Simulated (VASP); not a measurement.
Write the native input for VASP 6.6.1 that does the following.

- Task: relaxation of cell and atoms
- Functional: PBEsol
- Potentials or basis: VASP PAW PBE potentials, recommended
- Cutoff: 600 eV
- k mesh: 6 × 6 × 6
- Occupations: fermi-dirac, width 0.05 eV
- Spin: collinear spin, ferromagnetic start
- Starting moments: [3.0, 3.0, 3.0, 0.0] μB
- Hubbard terms: Cr d U = 6 eV
- Potential folders: Cr Cr_pv, Be Be

The structure of BeCr3 lies in POSCAR:

```
BeCr3
1.0
    3.5112140000      0.0000000000      0.0000000000
    0.0000000000      3.5112140000      0.0000000000
    0.0000000000      0.0000000000      3.5112140000
Cr Be
3 1
Direct
    0.5000000000      0.5000000000      0.0000000000
    0.5000000000      0.0000000000      0.5000000000
    0.0000000000      0.5000000000      0.5000000000
    0.0000000000      0.0000000000      0.0000000000
```

One way to write it, as run:

INCAR

```
SYSTEM = BeCr3
ALGO = Normal
EDIFF = 1E-6
EDIFFG = -0.02
ENCUT = 600
GGA = PS
IBRION = 2
ISIF = 3
ISMEAR = -1
ISPIN = 2
LASPH = .TRUE.
LCHARG = .FALSE.
LDAU = .TRUE.
LDAUJ = 0 0
LDAUL = 2 -1
LDAUPRINT = 1
LDAUTYPE = 2
LDAUU = 6 0
LMAXMIX = 4
LORBIT = 11
LREAL = .FALSE.
LWAVE = .FALSE.
MAGMOM = 3 3 3 0
NELM = 150
NSW = 40
PREC = Accurate
SIGMA = 0.05
```

KPOINTS

```
k-points
0
G
  6 6 6
  0 0 0
```

Potentials or basis: VASP PAW PBE potentials, recommended.

Run with:

```sh
$ cat potpaw_PBE.64/Cr_pv/POTCAR potpaw_PBE.64/Be/POTCAR > POTCAR
$ mpirun -np 1 vasp_std > vasp.out
```

It gave:

```json
{
 "Relaxed volume": "17.18 Å³/atom",
 "Relaxed cell": "a = 4.096 Å, b = 4.096 Å, c = 4.096 Å, α = 90.00°, β = 90.00°, γ = 90.00°",
 "Space group after relaxing": "Pm-3m (No. 221)",
 "Energy gained by relaxing": "972.3 meV/atom",
 "Ionic steps": "3",
 "Pressure after relaxing": "-0.1 GPa",
 "Net moment": "13.98 μB per cell",
 "Site moments": "Cr +4.26; Be -0.14 μB",
 "Valence electrons inside the program's atomic spheres": "Cr 10.68; Be 0.79"
}
```

Caveat: the electronic state changed during the relaxation; the volume moved by over fifteen percent; the bands computed are all filled at some k points, so no gap is given; the PAW data sets were made with another functional, which shifts forces and pressure a little.

Run time: 78 s on 1 thread of Intel(R) Xeon(R) 6975P-C (Granite Rapids), on a shared host, peak memory 0.2 GiB.

Refining the calculation:

The output of the VASP run above holds a warning:

```
Your highest band is occupied at some k-points! Unless you are
performing a calculation for an insulator or semiconductor, without
unoccupied bands, you have included TOO FEW BANDS!! Please increase
the parameter NBANDS in file INCAR to ensure that the highest band
is unoccupied at all k-points. It is always recommended to include
a few unoccupied bands to accelerate the convergence of
molecular-dynamics runs (even for insulators or semiconductors),
since the presence of unoccupied bands improves wavefunction
prediction and helps to suppress 'band-crossings'.
```

With 28 bands the highest one wasn't always empty. A run without an empty band can't tell whether further states should be occupied, and if they should, its results are off.

So the calculation was run again with this line in the INCAR, all else as before:

```
NBANDS = 40
```

The warning no longer appears.

|  | first run | second run |
| --- | --- | --- |
| relaxed volume per atom (Å³) | 17.18 | 17.18 |
| relaxed length of the first cell vector (Å) | 4.096 | 4.096 |
| size of the cell's net moment (μB) | 13.98 | 13.98 |

Here the values hardly move, which could only be known by checking.

Both runs used VASP 6.6.1, the later one in a build with local bug fixes. The second took 190 s on one core of an Intel Xeon Platinum 8375C, on a shared host.
